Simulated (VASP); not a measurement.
# NaF in VASP: relaxation of the atoms with PBE

Aim: the relaxation of the atoms of NaF with PBE.

Program: VASP 6.6.1. These are calculated values, not measurements. Logs are shortened: lines on timing, memory, paths and dates and some standing lists are left out, and cuts for length are marked.

### 1 The slab as given

The cell holds a slab with vacuum, 10 atoms: a = 3.319 Å, b = 4.694 Å, c = 11.638 Å, α = 90.00°, β = 90.00°, γ = 90.00°.

The cell was built by a generator and needn't be a form met in nature.

### 2 Relaxation of the atoms, PBE

INCAR

```
ALGO = Normal ; DIPOL = 0.5 0.5 0.500
EDIFF = 1E-6 ; EDIFFG = -0.01
ENCUT = 520 ; GGA = PE
IBRION = 2 ; IDIPOL = 3
ISIF = 2 ; ISMEAR = 0
KPAR = 4 ; LASPH = True
LCHARG = False ; LDIPOL = True
LREAL = False ; LWAVE = False
NELM = 120 ; NSW = 90
PREC = Accurate ; SIGMA = 0.03
```

KPOINTS

```
k-points
0
Gamma
  8 6 1
```

POSCAR

```
NaF
1.0
    3.3190602400      0.0000000000      0.0000000000
    0.0000000000      4.6938600000      0.0000000000
    0.0000000000      0.0000000000     11.6381115600
Na F
5 5
Direct
    0.0000000000      0.0000000000      0.2148114800
    0.5000000000      0.5000000000      0.3574101000
    0.0000000000      0.0000000000      0.5000000000
    0.5000000000      0.5000000000      0.6425986100
    0.0000000000      0.0000000000      0.7851885200
    0.0000000000      0.5000000000      0.2148114800
    0.5000000000      0.0000000000      0.3574101000
    0.0000000000      0.5000000000      0.5000000000
    0.5000000000      0.0000000000      0.6425986100
    0.0000000000      0.5000000000      0.7851885200
```

Potentials or basis: VASP PAW PBE potentials, release 64 (Na_pv, F).

The run is started by

```
$ cat potpaw_PBE.64/Na_pv/POTCAR potpaw_PBE.64/F/POTCAR > POTCAR
$ mpirun -np 4 vasp_std > vasp.out
```

OUTCAR:

```text
EDIFF = 1E-6
   EDIFFG = -0.01
   ENCUT = 520
   GGA = PE
   IBRION = 2
   ISIF = 2
   ISMEAR = 0
   LASPH = True
   LREAL = False
   NELM = 120
   NSW = 90
   PREC = Accurate

 ion  position               nearest neighbor table
   1  0.000  0.000  0.215-   6 2.35   6 2.35   7 2.35   7 2.35
   2  0.500  0.500  0.357-   8 2.35   8 2.35   7 2.35   7 2.35   6 2.35   6 2.35
   3  0.000  0.000  0.500-   7 2.35   7 2.35   8 2.35   8 2.35   9 2.35   9 2.35
   4  0.500  0.500  0.643-  10 2.35  10 2.35   9 2.35   9 2.35   8 2.35   8 2.35
   5  0.000  0.000  0.785-   9 2.35   9 2.35  10 2.35  10 2.35
   6  0.000  0.500  0.215-   1 2.35   1 2.35   2 2.35   2 2.35
   7  0.500  0.000  0.357-   3 2.35   3 2.35   2 2.35   2 2.35   1 2.35   1 2.35
   8  0.000  0.500  0.500-   2 2.35   2 2.35   3 2.35   3 2.35   4 2.35   4 2.35
   9  0.500  0.000  0.643-   5 2.35   5 2.35   4 2.35   4 2.35   3 2.35   3 2.35
  10  0.000  0.500  0.785-   4 2.35   4 2.35   5 2.35   5 2.35

  LATTYP: Found a simple orthorhombic cell.
 ALAT       =     3.3190602400
 B/A-ratio  =     1.4142135606
 C/A-ratio  =     3.5064478251

  Lattice vectors:

 A1 = (   3.3190602400,   0.0000000000,   0.0000000000)
 A2 = (   0.0000000000,   4.6938600000,   0.0000000000)
 A3 = (   0.0000000000,   0.0000000000,  11.6381115600)

Analysis of symmetry for initial positions (statically):
=====================================================================
 Subroutine PRICEL returns:
 Original cell was already a primitive cell.

 Routine SETGRP: Setting up the symmetry group for a
 simple orthorhombic supercell.

 Subroutine GETGRP returns: Found  8 space group operations
 (whereof  8 operations were pure point group operations)
 out of a pool of  8 trial point group operations.

The static configuration has the point symmetry D_2h.

Analysis of symmetry for dynamics (positions and initial velocities):
=====================================================================
 Subroutine PRICEL returns:
 Original cell was already a primitive cell.

 Routine SETGRP: Setting up the symmetry group for a
 simple orthorhombic supercell.

 Subroutine GETGRP returns: Found  8 space group operations
 (whereof  8 operations were pure point group operations)
 out of a pool of  8 trial point group operations.

The dynamic configuration has the point symmetry D_2h.

 Subroutine INISYM returns: Found  8 space group operations
 (whereof  8 operations are pure point group operations),
 and found     1 'primitive' translations

----------------------------------------------------------------------------------------

                                     Primitive cell

  volume of cell :     181.3125

  direct lattice vectors                    reciprocal lattice vectors
     3.319060240  0.000000000  0.000000000     0.301290103  0.000000000  0.000000000
     0.000000000  4.693860000  0.000000000     0.000000000  0.213044275  0.000000000
     0.000000000  0.000000000 11.638111560     0.000000000  0.000000000  0.085924593

  length of vectors
     3.319060240  4.693860000 11.638111560     0.301290103  0.213044275  0.085924593

  position of ions in fractional coordinates (direct lattice)
     0.000000000  0.000000000  0.214811480
     0.500000000  0.500000000  0.357410100
     0.000000000  0.000000000  0.500000000
     0.500000000  0.500000000  0.642598610
     0.000000000  0.000000000  0.785188520
     0.000000000  0.500000000  0.214811480
     0.500000000  0.000000000  0.357410100
     0.000000000  0.500000000  0.500000000
     0.500000000  0.000000000  0.642598610
     0.000000000  0.500000000  0.785188520

  ion indices of the primitive-cell ions
   primitive index   ion index
                 1           1
                 2           2
                 3           3
                 4           4
                 5           5
                 6           6
                 7           7
                 8           8
                 9           9
                10          10

----------------------------------------------------------------------------------------

[... 25 lines left out ...]
            Coordinates               Weight
  0.000000  0.000000  0.000000      1.000000
  0.125000  0.000000  0.000000      2.000000
  0.250000  0.000000  0.000000      2.000000
  0.375000  0.000000  0.000000      2.000000
  0.500000  0.000000  0.000000      1.000000
  0.000000  0.166667  0.000000      2.000000
[... 12 lines left out ...]
  0.375000  0.500000  0.000000      2.000000
  0.500000  0.500000  0.000000      1.000000
   k-points           NKPTS =     20   k-points in BZ     NKDIM =     20   number of bands    NBANDS=     42
   number of dos      NEDOS =    301   number of ions     NIONS =     10
   total plane-waves  NPLWV =  90720
   dimension x,y,z NGX =    28 NGY =   36 NGZ =   90
   dimension x,y,z NGXF=    56 NGYF=   72 NGZF=  180
   ions per type =               5   5
   NGX,Y,Z   is equivalent  to a cutoff of  14.02, 12.75, 12.86 a.u.
   NGXF,Y,Z  is equivalent  to a cutoff of  28.05, 25.50, 25.71 a.u.
 SYSTEM =  unknown system
   PREC   = accura    normal or accurate (medium, high low for compatibility)
   ISTART =      0    job   : 0-new  1-cont  2-samecut
   ICHARG =      2    charge: 1-file 2-atom 10-const
   ISPIN  =      1    spin polarized calculation?
   LNONCOLLINEAR =      F non collinear calculations
   LSORBIT =      F    spin-orbit coupling
   LASPH  =      T    aspherical Exc in radial PAW
   ENCUT  =  520.0 eV  38.22 Ry    6.18 a.u.   6.17  8.73 21.64*2*pi/ulx,y,z
   NELM   =    120;   NELMIN=  2; NELMDL= -5     # of ELM steps
   EDIFF  = 0.1E-05   stopping-criterion for ELM
   LREAL  =      F    real-space projection
   EDIFFG = -.1E-01   stopping-criterion for IOM
   NSW    =     90    number of steps for IOM
   IBRION =      2    ionic relax: 0-MD 1-quasi-New 2-CG
   NFREE  =      1    steps in history (QN), initial steepest desc. (CG)
   ISIF   =      2    stress and relaxation
   ISYM   =      2    0-nonsym 1-usesym 2-fastsym
   POTIM  = 0.5000    time-step for ionic-motion
   TEBEG  =    0.0;   TEEND  =   0.0 temperature during run
   PSTRESS=    0.0 pullay stress
   NELECT =      70.0000    total number of electrons
   NUPDOWN=      -1.0000    fix difference up-down
   EMIN   =  10.00;   EMAX   =-10.00  energy-range for DOS
   EFERMI =   0.00;   METHOD = LEGACY
   ISMEAR =     0;   SIGMA  =   0.03  broadening in eV -4-tet -1-fermi 0-gaus
   EFERMI_NEDOS =   21; number of points for ismear=-14 and -15
   IALGO  =     38    algorithm
   IMIX   =      4    mixing-type and parameters
     AMIX     =   0.40;   BMIX     =  1.00
     AMIX_MAG =   1.60;   BMIX_MAG =  1.00
  volume/ion in A,a.u.               =      18.13       122.36
  Fermi-wavevector in a.u.,A,eV,Ry     =   1.192060  2.252667 19.333987  1.421008
  Thomas-Fermi vector in A             =   2.328107
   LORBIT       =      0    0 simple, 1 ext, 2 COOP (PROOUT), +10 PAW based schemes
   GGA     = PE    functional components
   LHFCALC =     F    Hartree Fock is set to
   AEXX    =    0.0000 exact exchange contribution
   IVDW    =     0    specifies the selected vdW correction
   LEPSILON=     F    determine dielectric tensor
   LRPA    =     F    only Hartree local field effects (RPA)
 conjugate gradient relaxation of ions
 non-spin polarized calculation
 Gauss-broadening in eV      SIGMA  =   0.03
  energy-cutoff  :      520.00
  volume of cell :      181.31
 maximum number of plane-waves:      4926
 NGX is ok and might be reduce to    28
   NGX = 13   NGY = 17   NGZ = 43

--------------------------------------- Ionic step        1  -------------------------------------------

 number of electron      70.0000034 magnetization

 Free energy of the ion-electron system (eV)
  ---------------------------------------------------
  ext. energy  EPLUGINS =         0.00000000
  ---------------------------------------------------
  free energy    TOTEN  =       -41.56343897 eV

  energy without entropy =      -41.56343897  energy(sigma->0) =      -41.56343897

------------------------ aborting loop because EDIFF is reached ----------------------------------------

  FORCE on cell =-STRESS in cart. coord.  units (eV):
  Direction    XX          YY          ZZ          XY          YZ          ZX
  --------------------------------------------------------------------------------------
  -------------------------------------------------------------------------------------
  Total        1.2627969     -4.1823403     -1.1100484      0.0000000      0.0000000      0.0000000
  in kB       11.1587697    -36.9574643     -9.8089996      0.0000000      0.0000000      0.0000000
  external PRESSURE =     -11.8692314 kB  Pullay stress =       0.0000000 kB
[... 113 lines left out ...]
  FREE ENERGIE OF THE ION-ELECTRON SYSTEM (eV)
  ---------------------------------------------------
  free  energy   TOTEN  =       -41.6183697810 eV

  energy  without entropy=      -41.6183697810  energy(sigma->0) =      -41.61836978

[... ionic steps 4 to 11 ...]

--------------------------------------- Ionic step       12  -------------------------------------------

 number of electron      70.0000028 magnetization

------------------------ aborting loop because EDIFF is reached ----------------------------------------
[... 83 lines left out ...]
--------------------------------------- Ionic step       14  -------------------------------------------

 number of electron      70.0000029 magnetization

 dipolmoment           0.000000      0.000000     -0.000835 electrons x Angstroem

 Free energy of the ion-electron system (eV)
  ---------------------------------------------------
  ext. energy  EPLUGINS =         0.00000000
  ---------------------------------------------------
  free energy    TOTEN  =       -41.62527893 eV

  energy without entropy =      -41.62527893  energy(sigma->0) =      -41.62527893

 E-fermi :  -2.7140     XC(G=0):  -7.0848

 val. band max:       -2.8706120947   @ k =   0.0000   0.0000   0.0000
 cond. band min:       1.4940070790   @ k =   0.0000   0.0000   0.0000
 fundamental gap:      4.3646191738
 Fermi energy:        -2.7139946744

 k-point     1 :       0.0000    0.0000    0.0000
  band No.  band energies     occupation
      1     -23.7784      2.00000
      2     -23.7460      2.00000
      3     -23.5685      2.00000
      4     -23.5589      2.00000
      5     -23.4912      2.00000
      6     -23.4818      2.00000
[... 889 lines left out ...]
     41       7.7377      0.00000
     42       8.1597      0.00000

------------------------ aborting loop because EDIFF is reached ----------------------------------------

 vacuum level on the upper side and lower side of the slab       (xc-potential included)        -1.799        -1.790

  FORCE on cell =-STRESS in cart. coord.  units (eV):
  Direction    XX          YY          ZZ          XY          YZ          ZX
  --------------------------------------------------------------------------------------
  -------------------------------------------------------------------------------------
  Total        2.0763750     -3.4970573      0.0850598     -0.0000000      0.0000000      0.0000000
  in kB       18.3479940    -30.9019257      0.7516354     -0.0000000      0.0000000      0.0000000
  external PRESSURE =      -3.9340988 kB  Pullay stress =       0.0000000 kB
[... 25 lines left out ...]
  FREE ENERGIE OF THE ION-ELECTRON SYSTEM (eV)
  ---------------------------------------------------
  free  energy   TOTEN  =       -41.6252789291 eV

  energy  without entropy=      -41.6252789291  energy(sigma->0) =      -41.62527893

 reached required accuracy - stopping structural energy minimisation

 vacuum level on the upper side and lower side of the slab         1.511         1.520
```

It took 8.9 min on 4 MPI ranks of Intel Xeon Platinum 8175M at 2.50GHz (Skylake/Cascade Lake), shared host; peak memory 0.35 GiB.

Results:

```
Free energy                  : -41.6253 eV
Energy gained by relaxing    : 6.2 meV/atom
Ionic steps                  : 14
Largest force after relaxing : 0.004 eV/Å
Band gap on the k mesh       : 4.36 eV, direct
```

Forces in eV/Å, atoms in the order of the input:
```
Na   0.000  0.000 -0.001
Na   0.000  0.000  0.004
Na   0.000  0.000  0.000
Na   0.000  0.000 -0.004
Na   0.000  0.000  0.001
F    0.000  0.000  0.000
F    0.000  0.000 -0.001
F    0.000  0.000  0.000
F    0.000  0.000  0.001
F    0.000  0.000  0.000
```

Step by step:
| step | energy change (eV) | largest force (eV/Å) | pressure (GPa) |
| --- | --- | --- | --- |
| 1 | 0.0000 | 0.3459 | -1.19 |
| 2 | -0.0209 | 0.2769 | -1.10 |
| 3 | -0.0549 | 0.1024 | -0.78 |
| 4 | -0.0563 | 0.1014 | -0.67 |
| 5 | -0.0590 | 0.0505 | -0.63 |
| 6 | -0.0594 | 0.0339 | -0.60 |
| 7 | -0.0598 | 0.0306 | -0.58 |
| 8 | -0.0609 | 0.0213 | -0.53 |
| 9 | -0.0614 | 0.0342 | -0.43 |
| 10 | -0.0614 | 0.0248 | -0.46 |
| 11 | -0.0618 | 0.0143 | -0.41 |
| 12 | -0.0618 | 0.0137 | -0.40 |
| 13 | -0.0618 | 0.0127 | -0.38 |
| 14 | -0.0618 | 0.0037 | -0.39 |

Final structure:
```
CELL_PARAMETERS angstrom
3.31906 0.00000 0.00000
0.00000 4.69386 0.00000
0.00000 0.00000 11.63811
ATOMIC_POSITIONS crystal
Na 0.00000 0.00000 0.22432
Na 0.50000 0.50000 0.35357
Na 0.00000 0.00000 0.50000
Na 0.50000 0.50000 0.64644
Na 0.00000 0.00000 0.77568
F 0.00000 0.50000 0.21987
F 0.50000 0.00000 0.35555
F 0.00000 0.50000 0.50000
F 0.50000 0.00000 0.64446
F 0.00000 0.50000 0.78013
```

A second look at the settings:

There is a warning in the output of the VASP run above:

```
The minimum charge density times volume of the cell along the axis
of the dipole correction is larger 1E-1, which could mean that your
workfunction is not accurate as there is no field free region in
your cell. Please consider either increasing the size of your cell
along the dipole correction (vacuum dimension) or perhaps
increasing the precision of your calculation.
```

The vacuum is too thin. The density hasn't died away where the dipole correction puts its step in the potential, so the correction isn't reliable.

The run was repeated with 8 Å more vacuum around the slab, and nothing else changed.

The warning no longer appears.

|  | first run | second run |
| --- | --- | --- |
| dipole moment along the normal (e·Å) | -0.001 | -0.001 |
| gap on the k mesh (eV) | 4.36 | 4.76 |
| energy per atom, σ → 0 (eV) | -4.1625 | -4.1643 |

With the change the gap rises by 0.40 eV. As far as this setting goes, the second run's values are the better ones. The other settings are as before, and weren't tested.

Both runs used VASP 6.6.1, the later one in a build with local bug fixes that don't change this comparison. The second took 25 min on one core of an Intel Xeon 6975P-C, on a shared host.
